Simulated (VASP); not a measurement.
# Quasiparticle energies of NaCl in VASP, part 5 of 5

How does the gap of NaCl change from the starting functional to GW? The cell is of the rock-salt type, one of the forms listed for this formula, which need not be the common one. The start is a cell from a database of measured crystal structures.

VASP 6.6.1, plane waves and PAW; the level of theory is named at each step.

So far, quasiparticle gap on the mesh (eV): step 4 (evGW0, evGW0 on PBE) 8.62; step 5 (evGW, evGW on PBE) 9.34; step 6 (QPGW0, QPGW0 on PBE) 8.75. Also gap on the k-mesh (eV): step 3 (empty bands, functional PBE) 5.15; step 7 (orbitals for another starting point) 5.15.

The database entry behind the starting cell differs from later determinations by our own check (an axis about 0.4 % short against later determinations), so it need not match the best structure at ambient conditions.

**8. Another starting point**

This step: HSE06; plane waves and PAW (Cl_GW, Na_sv_GW) (VASP 6.6.1).

To see how much the result owes to its start, the ground state is made again with HSE06. A small SIGMA keeps every occupation at zero or full.

File INCAR:

```
SYSTEM = NaCl
PREC = Accurate
ENCUT = 400
EDIFF = 1E-08
NELM = 100
ISMEAR = 0
SIGMA = 0.01
LREAL = .FALSE.
ALGO = Normal
LHFCALC = .TRUE.
AEXX = 0.25
GGA = PE
HFSCREEN = 0.2
LASPH = .TRUE.
NBANDS = 14
PRECFOCK = Fast
LORBIT = 11
LWAVE = .TRUE.
LCHARG = .FALSE.
KPAR = 8
```

File POSCAR:

```
NaCl
1.0
    0.0000000000      2.8100000000      2.8100000000
    2.8100000000      0.0000000000      2.8100000000
    2.8100000000      2.8100000000      0.0000000000
Cl Na
1 1
Direct
    0.5000000000      0.5000000000      0.5000000000
    0.0000000000      0.0000000000      0.0000000000
```

File KPOINTS:

```
Automatic mesh
0
Gamma
4 4 4
0 0 0
```

PAW data sets: Cl_GW and Na_sv_GW (PBE family, release 64).

The WAVECAR or CHGCAR of an earlier step is read.

The run is started by

```sh
mpirun -np 8 vasp_std
```

The program printed:

```text
[banner, memory and clock lines left out]
running    8 mpi-ranks, on    1 nodes
 distrk:  each k-point on    1 cores,    8 groups
 distr:  one band on    1 cores,    1 groups

 POSCAR found type information on POSCAR ClNa
 POSCAR found :  2 types and       2 ions
 [... a notice as in an earlier step ...]

 LDA part: xc-table for (Slater+PW92), standard interpolation
 found WAVECAR, reading the header
 POSCAR, INCAR and KPOINTS ok, starting setup
 FFT: planning ... GRIDC
 FFT: planning ... GRID_SOFT
 FFT: planning ... GRID
 reading WAVECAR
 the WAVECAR file was read successfully
 initial charge from wavefunction
 entering main loop
       N       E                     dE             d eps       ncg     rms          rms(c)
DAV:   1    -0.992925048399E+01   -0.99293E+01   -0.12904E-01   236   0.376E+00    0.277E-01
DAV:   2    -0.992956501420E+01   -0.31453E-03   -0.43575E-03   314   0.107E+00    0.162E-01
DAV:   3    -0.992926511854E+01    0.29990E-03   -0.66904E-04   302   0.466E-01    0.872E-02
DAV:   4    -0.992921515290E+01    0.49966E-04   -0.68211E-05   290   0.136E-01    0.504E-02
DAV:   5    -0.992920023944E+01    0.14913E-04   -0.89004E-06   298   0.377E-02    0.301E-02
DAV:   6    -0.992919537242E+01    0.48670E-05   -0.25842E-06   260   0.146E-02    0.182E-02
DAV:   7    -0.992919380488E+01    0.15675E-05   -0.10505E-06   286   0.857E-03    0.110E-02
DAV:   8    -0.992919340803E+01    0.39685E-06   -0.45147E-07   260   0.562E-03    0.670E-03
DAV:   9    -0.992919328668E+01    0.12135E-06   -0.20091E-07   242   0.373E-03    0.409E-03
DAV:  10    -0.992919322505E+01    0.61631E-07   -0.84919E-08   254   0.238E-03    0.252E-03
DAV:  11    -0.992919317640E+01    0.48654E-07   -0.37557E-08   266   0.157E-03    0.157E-03
DAV:  12    -0.992919314019E+01    0.36207E-07   -0.16764E-08   240   0.103E-03    0.982E-04
DAV:  13    -0.992919311526E+01    0.24926E-07   -0.70195E-09   208   0.684E-04    0.620E-04
DAV:  14    -0.992919309368E+01    0.21582E-07   -0.43055E-09   190   0.577E-04    0.394E-04
DAV:  15    -0.992919308004E+01    0.13638E-07   -0.18092E-09   166   0.405E-04    0.251E-04
DAV:  16    -0.992919307065E+01    0.93928E-08   -0.98582E-10   112   0.382E-04
   1 F= -.99291931E+01 E0= -.99291931E+01  d E =-.783597E-29
 writing wavefunctions
```

Elapsed: 14 s, on 8 MPI ranks of Intel Xeon 6975P-C (Granite Rapids), shared host; peak memory 1.9 GiB.

OUTCAR, selected parts (step 8):

```text
   k-points           NKPTS =      8   k-points in BZ     NKDIM =     64   number of bands    NBANDS=     14

   NELECT =      16.0000    total number of electrons

  exchange ACFDT corr.  =         0.00000000  see jH, gK, PRB 81, 115126

 E-fermi :  -1.8067

 k-point     1 :       0.0000    0.0000    0.0000
  band No.  band energies     occupation
    ...
      4     -24.7275      2.00000
      5     -15.7597      2.00000
      6      -1.8834      2.00000
      7      -1.8834      2.00000
      8      -1.8833      2.00000
      9       4.6912      0.00000
     10      10.7147      0.00000
     11      10.7147      0.00000
     12      10.7148      0.00000
     13      12.9805      0.00000
    ...

 POSITION                                       TOTAL-FORCE (eV/Angst)
 -----------------------------------------------------------------------------------
      2.81000      2.81000      2.81000         0.000000      0.000000     -0.000000
      0.00000      0.00000      0.00000        -0.000000     -0.000000      0.000000
 -----------------------------------------------------------------------------------
    total drift:                               -0.000001     -0.000002     -0.000002

  FREE ENERGIE OF THE ION-ELECTRON SYSTEM (eV)
  ---------------------------------------------------
  free  energy   TOTEN  =        -9.9291930707 eV

  energy  without entropy=       -9.9291930707  energy(sigma->0) =       -9.92919307

[... 7 parts as in an earlier step ...]

[... 9 further parts left out ...]
```

The k-mesh is coarse for exact exchange; levels may shift by about 0.1 eV on a finer one. The PAW data sets were made with PBE, which is usual practice but a small mismatch for other functionals.

Numbers from this step:

```yaml
free_energy_toten: -9.929 eV
fermi_energy: -1.807 eV
gap_on_the_k_mesh: 6.575 eV
least_direct_gap_on_the_k_mesh: 6.575 eV
```

**9. Empty bands, functional HSE06**

ALGO = Exact makes the empty bands from the converged ground state in one step. LOPTICS writes the k-derivatives of the orbitals (WAVEDER), which give the long-wavelength limit of the screening.

File INCAR:

```
SYSTEM = NaCl
PREC = Accurate
ENCUT = 400
ISMEAR = 0
SIGMA = 0.01
LREAL = .FALSE.
LHFCALC = .TRUE.
AEXX = 0.25
GGA = PE
HFSCREEN = 0.2
LASPH = .TRUE.
NBANDS = 288
PRECFOCK = Fast
ALGO = Exact
NELM = 1
LWAVE = .TRUE.
LCHARG = .FALSE.
LOPTICS = .TRUE.
NEDOS = 1000
CSHIFT = 0.1
```

POSCAR is that of step 8.

KPOINTS is that of step 8.

The run starts from files that an earlier step left in the folder.

The run is started by

```sh
mpirun -np 8 vasp_std
```

The program printed:

```text
[... set-up lines as in an earlier step ...]
 entering main loop
       N       E                     dE             d eps       ncg     rms          rms(c)
DIA:   1    -0.992919305505E+01   -0.99292E+01    0.00000E+00     0   0.000E+00
   1 F= -.99291931E+01 E0= -.99291931E+01  d E =-.257545E-73
 writing wavefunctions
 optical routines
 imaginary and real dielectric function
 recalculating local potential from charge density
 direction            1
 direction            2
 direction            3
```

Run time: 33 s. Hardware: 8 MPI ranks; peak memory 2 GiB.

From OUTCAR (step 9):

```text
 POSITION                                       TOTAL-FORCE (eV/Angst)
 -----------------------------------------------------------------------------------
      2.81000      2.81000      2.81000         0.000000     -0.000000      0.000000
      0.00000      0.00000      0.00000        -0.000000      0.000000      0.000000
 -----------------------------------------------------------------------------------
    total drift:                               -0.000001     -0.000001     -0.000001

  FREE ENERGIE OF THE ION-ELECTRON SYSTEM (eV)
  ---------------------------------------------------
  free  energy   TOTEN  =        -9.9291930550 eV

  energy  without entropy=       -9.9291930550  energy(sigma->0) =       -9.92919306

[... 2 parts as in an earlier step ...]

[... 1 further part left out ...]
[key lines of the parts left out:]
E-fermi :  -1.7563
```

**10. G0W0**

This step: G0W0 on HSE06; plane waves and PAW (Cl_GW, Na_sv_GW) (VASP 6.6.1).

One pass of GW corrects the levels to first order, with G and W from the starting orbitals.

File INCAR:

```
SYSTEM = NaCl
PREC = Accurate
ENCUT = 400
ISMEAR = 0
SIGMA = 0.01
LREAL = .FALSE.
LHFCALC = .TRUE.
AEXX = 0.25
GGA = PE
HFSCREEN = 0.2
LASPH = .TRUE.
NBANDS = 288
PRECFOCK = Fast
ALGO = EVGW0
NELMGW = 1
ENCUTGW = 200
NOMEGA = 64
NBANDSGW = 16
LWAVE = .FALSE.
LCHARG = .FALSE.
```

POSCAR is that of step 9.

KPOINTS is that of step 9.

The WAVECAR or CHGCAR of an earlier step is read.

The run is started by

```sh
mpirun -np 8 vasp_std
```

The program printed:

```text
[banner, memory and clock lines left out]
running    8 mpi-ranks, on    1 nodes
 distrk:  each k-point on    8 cores,    1 groups
 distr:  one band on    1 cores,    8 groups

 POSCAR found type information on POSCAR ClNa
 POSCAR found :  2 types and       2 ions
 [... a notice as in an earlier step ...]

 [... a notice as in an earlier step ...]

 LDA part: xc-table for (Slater+PW92), standard interpolation
 found WAVECAR, reading the header
 POSCAR, INCAR and KPOINTS ok, starting setup
 FFT: planning ... GRIDC
 FFT: planning ... GRID_SOFT
 FFT: planning ... GRID
 reading WAVECAR
 the WAVECAR file was read successfully
 initial charge from wavefunction
 available memory per node:     69.90 GB, setting MAXMEM to     71576

 The Fermi energy was updated, please check that it is located mid-gap
 values below the HOMO (VB) or above the LUMO (CB) will cause erroneous energies
 E-fermi :   1.4040

 calculate exact exchange contribution
 the WAVEDER file was read successfully
energies w=
    0.000    0.000    1.333    0.000    2.664    0.000    3.988    0.000
    5.305    0.000    6.611    0.000    7.905    0.000    9.184    0.000
   10.448    0.000   11.696    0.000   12.927    0.000   14.142    0.000
   15.341    0.000   16.523    0.000   17.691    0.000   18.846    0.000
   19.988    0.000   21.119    0.000   22.241    0.000   23.355    0.000
   24.465    0.000   25.571    0.000   26.676    0.000   27.782    0.000
   28.892    0.000   30.009    0.000   31.134    0.000   32.272    0.000
   33.425    0.000   34.596    0.000   35.789    0.000   37.008    0.000
   38.258    0.000   39.542    0.000   40.866    0.000   42.235    0.000
   43.657    0.000   45.137    0.000   46.684    0.000   48.307    0.000
   50.016    0.000   51.824    0.000   53.743    0.000   55.790    0.000
   57.984    0.000   60.347    0.000   62.904    0.000   65.687    0.000
   68.735    0.000   72.092    0.000   75.817    0.000   79.981    0.000
   84.672    0.000   90.005    0.000   96.129    0.000  103.240    0.000
  111.604    0.000  121.586    0.000  133.710    0.000  148.743    0.000
  167.865    0.000  192.986    0.000  227.414    0.000  277.414    0.000
 responsefunction array rank=     296
 LDA part: xc-table for (Slater+PW92), standard interpolation

 min. memory requirement per mpi rank    203.4 MB, per node   1627.3 MB

 allocating   8 responsefunctions rank=   296
 shmem allocating  64 responsefunctions rank=   296
 response function shared by NCSHMEM nodes    1
 Doing            8  frequencies on each core in blocks of           64
NQ=   1    0.0000    0.0000    0.0000,
|.........|.........|.........|.........|.........|.........|.........|.........
 performed        360000 updates of chi_q(r,r)
 total number of BLAS operations        230.94 Gflops
NQ=   2    0.2500    0.0000    0.0000,
|.........|.........|.........|.........|.........|.........|.........|.........
 performed       1052000 updates of chi_q(r,r)
 total number of BLAS operations        693.47 Gflops
NQ=   3    0.5000    0.0000    0.0000,
|.........|.........|.........|.........|.........|.........|.........|.........
 performed       1578000 updates of chi_q(r,r)
 total number of BLAS operations       1004.99 Gflops
NQ=   4    0.2500    0.2500    0.0000,
|.........|.........|.........|.........|.........|.........|.........|.........
 performed       2205000 updates of chi_q(r,r)
 total number of BLAS operations       1427.31 Gflops
NQ=   5    0.5000    0.2500    0.0000,
|.........|.........|.........|.........|.........|.........|.........|.........
 performed       3044000 updates of chi_q(r,r)
 total number of BLAS operations       1965.31 Gflops
NQ=   6   -0.2500    0.2500    0.0000,
|.........|.........|.........|.........|.........|.........|.........|.........
 performed       3791000 updates of chi_q(r,r)
 total number of BLAS operations       2444.25 Gflops
NQ=   7    0.5000    0.5000    0.0000,
|.........|.........|.........|.........|.........|.........|.........|.........
 performed       4280000 updates of chi_q(r,r)
 total number of BLAS operations       2764.55 Gflops
NQ=   8   -0.2500    0.5000    0.2500,
|.........|.........|.........|.........|.........|.........|.........|.........
 performed       4916000 updates of chi_q(r,r)
 total number of BLAS operations       3164.03 Gflops
 resolving degeneracies of screened two electron integrals

 calculate QP shifts <psi_nk| G(iteration)W_0 |psi_nk>: iteration 1
 entering main loop
```

Elapsed: 25 s, on 8 MPI ranks; peak memory 2.9 GiB.

OUTCAR, selected parts (step 10):

```text
   NELECT =      16.0000    total number of electrons

 E-fermi :   1.4040

 QP shifts <psi_nk| G(iteration)W_0 |psi_nk>: iteration 1
 for sc-GW calculations column KS-energies equals QP-energies in previous step
 and V_xc(KS)=  KS-energies - (<T + V_ion + V_H > + <T+V_H+V_ion>^1  + <V_x>^1)
 k-point   1 :       0.0000    0.0000    0.0000
  band No.  KS-energies  QP-energies   sigma(KS)   V_xc(KS)     V^pw_x(r,r')   Z            occupation Imag(sigma)
    ...
      5     -15.7597     -16.0819     -17.6307     -17.1977     -24.2324       0.7443       2.0000       1.4528
      6      -1.8833      -3.3769     -17.3621     -15.5473     -18.9267       0.8230       2.0000       0.1107
      7      -1.8833      -3.3769     -17.3621     -15.5473     -18.9267       0.8230       2.0000       0.1107
      8      -1.8833      -3.3769     -17.3621     -15.5473     -18.9267       0.8230       2.0000       0.1107
      9       4.6913       5.3765      -6.8471      -7.6337      -3.8819       0.8710       0.0000      -0.1061
     10      10.7148      11.6021      -6.5827      -7.6114      -3.3970       0.8625       0.0000      -0.1291
     11      10.7148      11.6021      -6.5827      -7.6114      -3.3970       0.8625       0.0000      -0.1291
     12      10.7148      11.6021      -6.5827      -7.6114      -3.3970       0.8625       0.0000      -0.1291
    ...

 k-point   2 :       0.2500    0.0000    0.0000
  band No.  KS-energies  QP-energies   sigma(KS)   V_xc(KS)     V^pw_x(r,r')   Z            occupation Imag(sigma)
    ...
      5     -15.5795     -15.8945     -17.8359     -17.4104     -24.4028       0.7403       2.0000       1.4009
      6      -3.0428      -4.6153     -16.1773     -14.2599     -17.8508       0.8201       2.0000       0.1275
      7      -2.0329      -3.5452     -17.2164     -15.3801     -18.7991       0.8236       2.0000       0.1126
      8      -2.0329      -3.5452     -17.2164     -15.3801     -18.7991       0.8236       2.0000       0.1126
      9       6.1840       6.9111      -7.2552      -8.0949      -4.2343       0.8659       0.0000      -0.1126
     10       9.6256      10.4130      -6.7895      -7.7073      -3.6050       0.8579       0.0000      -0.1337
     11      11.0390      11.9930      -7.0167      -8.1265      -3.7858       0.8596       0.0000      -0.1338
     12      11.0390      11.9930      -7.0167      -8.1265      -3.7858       0.8596       0.0000      -0.1338
    ...

[... 8 parts as in an earlier step ...]

[... 8 further parts left out ...]
```

This step gave:

- quasiparticle gap on the mesh: 8.753 eV
- smallest direct quasiparticle gap on the mesh: 8.753 eV
- gap of the starting orbitals on the mesh: 6.575 eV

GW takes the gap from 6.575 to 8.753 eV. That is +642 meV against the one-shot pass on PBE. The value holds for 288 bands, ENCUTGW = 200 eV and this mesh, and isn't shown to be converged in them.

**11. Summary**

This step: GW series: evGW0 on PBE, evGW on PBE, QPGW0 on PBE, G0W0 on HSE06; plane waves and PAW (VASP 6.6.1).

Derived from the runs above.

Cost is wall time times ranks on a shared host, with the step that makes the empty bands. GW runs:

| level | bands | ENCUTGW (eV) | NOMEGA | k mesh | starting gap (eV) | quasiparticle gap (eV) | direct gap (eV) | cost (core minutes) |
| --- | --- | --- | --- | --- | --- | --- | --- | --- |
| evGW0 on PBE | 288 | 200 | 64 | 4x4x4 | 5.154 | 8.623 | 8.623 | 12.08 |
| evGW on PBE | 288 | 200 | 64 | 4x4x4 | 5.154 | 9.343 | 9.343 | 11.95 |
| QPGW0 on PBE | 288 | 200 | 64 | 4x4x4 | 5.154 | 8.748 | 8.748 | 29.01 |
| G0W0 on HSE06 | 288 | 200 | 64 | 4x4x4 | 6.575 | 8.753 | 8.753 | 7.73 |

**12. What came out**

| Item | Value |
| --- | --- |
| evGW0 on PBE, 288 bands, ENCUTGW 200 eV, NOMEGA 64, mesh 4×4×4 | 5.155 → 8.623 eV |
| evGW on PBE, 288 bands, ENCUTGW 200 eV, NOMEGA 64, mesh 4×4×4 | 5.155 → 9.343 eV |
| QPGW0 on PBE, 288 bands, ENCUTGW 200 eV, NOMEGA 64, mesh 4×4×4 | 5.155 → 8.748 eV |
| G0W0 on HSE06, 288 bands, ENCUTGW 200 eV, NOMEGA 64, mesh 4×4×4 | 6.575 → 8.753 eV |

evGW0 gives a quasiparticle gap of 8.623 eV on the mesh, 3.47 eV over the PBE gap on the same mesh. On mesh and path the starting valence top lies at Γ and the conduction bottom at Γ, so the starting gap is direct. Both points lie on the GW mesh. Over the final values of the levels run here the gap spans 8.62 to 9.34 eV. In evGW0 the first pass, which is the one-shot result, gives 8.112 eV and pass 4 gives 8.623 eV; the last pass changed the gap by +11 meV, so more passes would move it further. In evGW the first pass, which is the one-shot result, gives 8.112 eV and pass 4 gives 9.343 eV; the last pass changed the gap by +62 meV, so more passes would move it further. In QPGW0 the first pass gives 8.104 eV and pass 4 gives 8.748 eV; the last pass changed the gap by +52 meV, so more passes would move it further. One-shot gaps: 8.112 eV from PBE and 8.753 eV from HSE06. The starting gaps span 1.42 eV and the one-shot gaps 0.64 eV. Bands, response cutoff and mesh weren't tested for convergence. Not tabulated here, as repeats of values shown or as unfit to read for their mesh, reference level or band range: eps2 curves (empty bands); eps1 curves and static values (empty bands); gaps (empty bands).

**Correction: the frequency grid was too coarse**

The main run discussed here is from an earlier part, so its input isn't shown above.

The frequency grid of the run of evGW0 on PBE for NaCl with 288 bands and a gap of 8.623 eV drew no warning, which doesn't mean that it is fine enough. With NOMEGA = 64 and the range left to VASP, the grid reaches 271 eV, and near 10 eV its points lie 1.16 eV apart. Unless CSHIFT is set, fewer frequencies also mean a wider broadening of the response, and a wide broadening shifts the quasiparticle levels.

The rerun takes more frequencies, sets the end of the grid's dense part (OMEGAMAX), and fixes CSHIFT so that grid and broadening can be tested one at a time. After a fresh ground state and empty bands, the GW step runs with these changes:

```diff
-NOMEGA = 64
+NOMEGA = 384
+MAXMEM = 1400
+OMEGAMAX = 30
+CSHIFT = 0.2
```

MAXMEM only caps each rank's memory. Started by `mpirun -np 8 vasp_std`, it gives these band edges in OUTCAR:

```text
 k-point   1 :       0.0000    0.0000    0.0000
  band No. old QP-enery  QP-energies   sigma(KS)   T+V_ion+V_H  V^pw_x(r,r')   Z            occupation Imag(sigma)
    ...
      8      -3.3824      -3.3932     -17.0584      13.6625     -18.9062       0.7984       2.0000       0.0244
      9       5.1957       5.1957      -7.2497      12.4454      -4.0622       0.8573       0.0000      -0.0372
```

The series that tests it:

| run | NOMEGA | OMEGAMAX (eV) | CSHIFT (eV) | spacing near 10 eV (eV) | gap (eV) | wall time |
| --- | --- | --- | --- | --- | --- | --- |
| first run | 64 | default | default | 1.16 | 8.623 | 88 s |
| the same again | 64 | default | default | 1.16 | 8.623 | 5.5 min |
| test | 192 | 30 | 0.4 | 0.30 | 8.602 | 7.9 min |
| test | 192 | 30 | 0.2 | 0.30 | 8.589 | 8 min |
| rerun | 384 | 30 | 0.2 | 0.15 | 8.589 | 11 min |

Doubling the grid from 192 to 384 points moves the gap by under 1 meV. Halving the broadening from 0.4 to 0.2 eV moves it by 13 meV. That leaves about 0.02 eV of doubt from the frequency integration. The first run was on 8 MPI ranks of Intel Xeon 6975P-C (Granite Rapids), shared host. The new runs used another build of VASP 6.6.1, on 8 MPI ranks of AMD EPYC (Zen 4) in a virtual machine, shared host.

Each of these GW runs was repeated in this way:

| run | first gap (eV) | rerun (eV) | change (eV) | NOMEGA | last doubling (eV) | wall time, on various hosts |
| --- | --- | --- | --- | --- | --- | --- |
| evGW0 on PBE | 8.623 | 8.589 | -0.034 | 64 → 384 | 0.000 | 88 s (8 ranks) → 11 min (8 ranks) |
| evGW on PBE | 9.343 | 9.330 | -0.013 | 64 → 384 | -0.005 | 87 s (8 ranks) → 5.6 min (8 ranks) |
| QPGW0 on PBE | 8.748 | 8.727 | -0.021 | 64 → 384 | +0.010 | 3.6 min (8 ranks) → 13 min (8 ranks) |
| G0W0 on HSE06 (step 10) | 8.753 | 8.732 | -0.021 | 64 → 384 | -0.008 | 25 s (8 ranks) → 1.7 min (8 ranks) |

The gaps move by -0.034 to -0.013 eV. The reruns' values replace the first ones, but for the doubts below. Any other number above that rests on the quasiparticle levels is still that of the coarse grid. Convergence in the bands, the response cutoff and the k mesh is a separate matter, which this test doesn't settle.

- EvGW on PBE. The last of its 4 passes still moves the gap by 0.06 eV, so it hasn't reached self-consistency.
- QPGW0 on PBE. Iterated levels are sensitive to grid and broadening: over the finer runs of its series the gap ranges from 8.72 to 8.73 eV, so the rerun's is at least that uncertain. The last of its 4 passes still moves the gap by 0.05 eV, so it hasn't reached self-consistency.

[Lines on the potential files, build, host, timing and source positions are cut from VASP's logs without a mark.]

[Logs are printed without paths, hosts, clocks, repeated set-up lines and the standing remarks that a program may print on its own settings, such as how far it seeks lower states.]

[Hosts, paths, dates, database ids (printed as entryN), source tags and the programs' standing remarks are cut or masked in the printed files.]

[Pressures printed for these runs are not shown converged in the cutoff: they can be off by several GPa and have the wrong sign.]

[In band tables of VASP the shares of atoms and orbitals are scaled to a sum of 1 inside the atoms' spheres.]
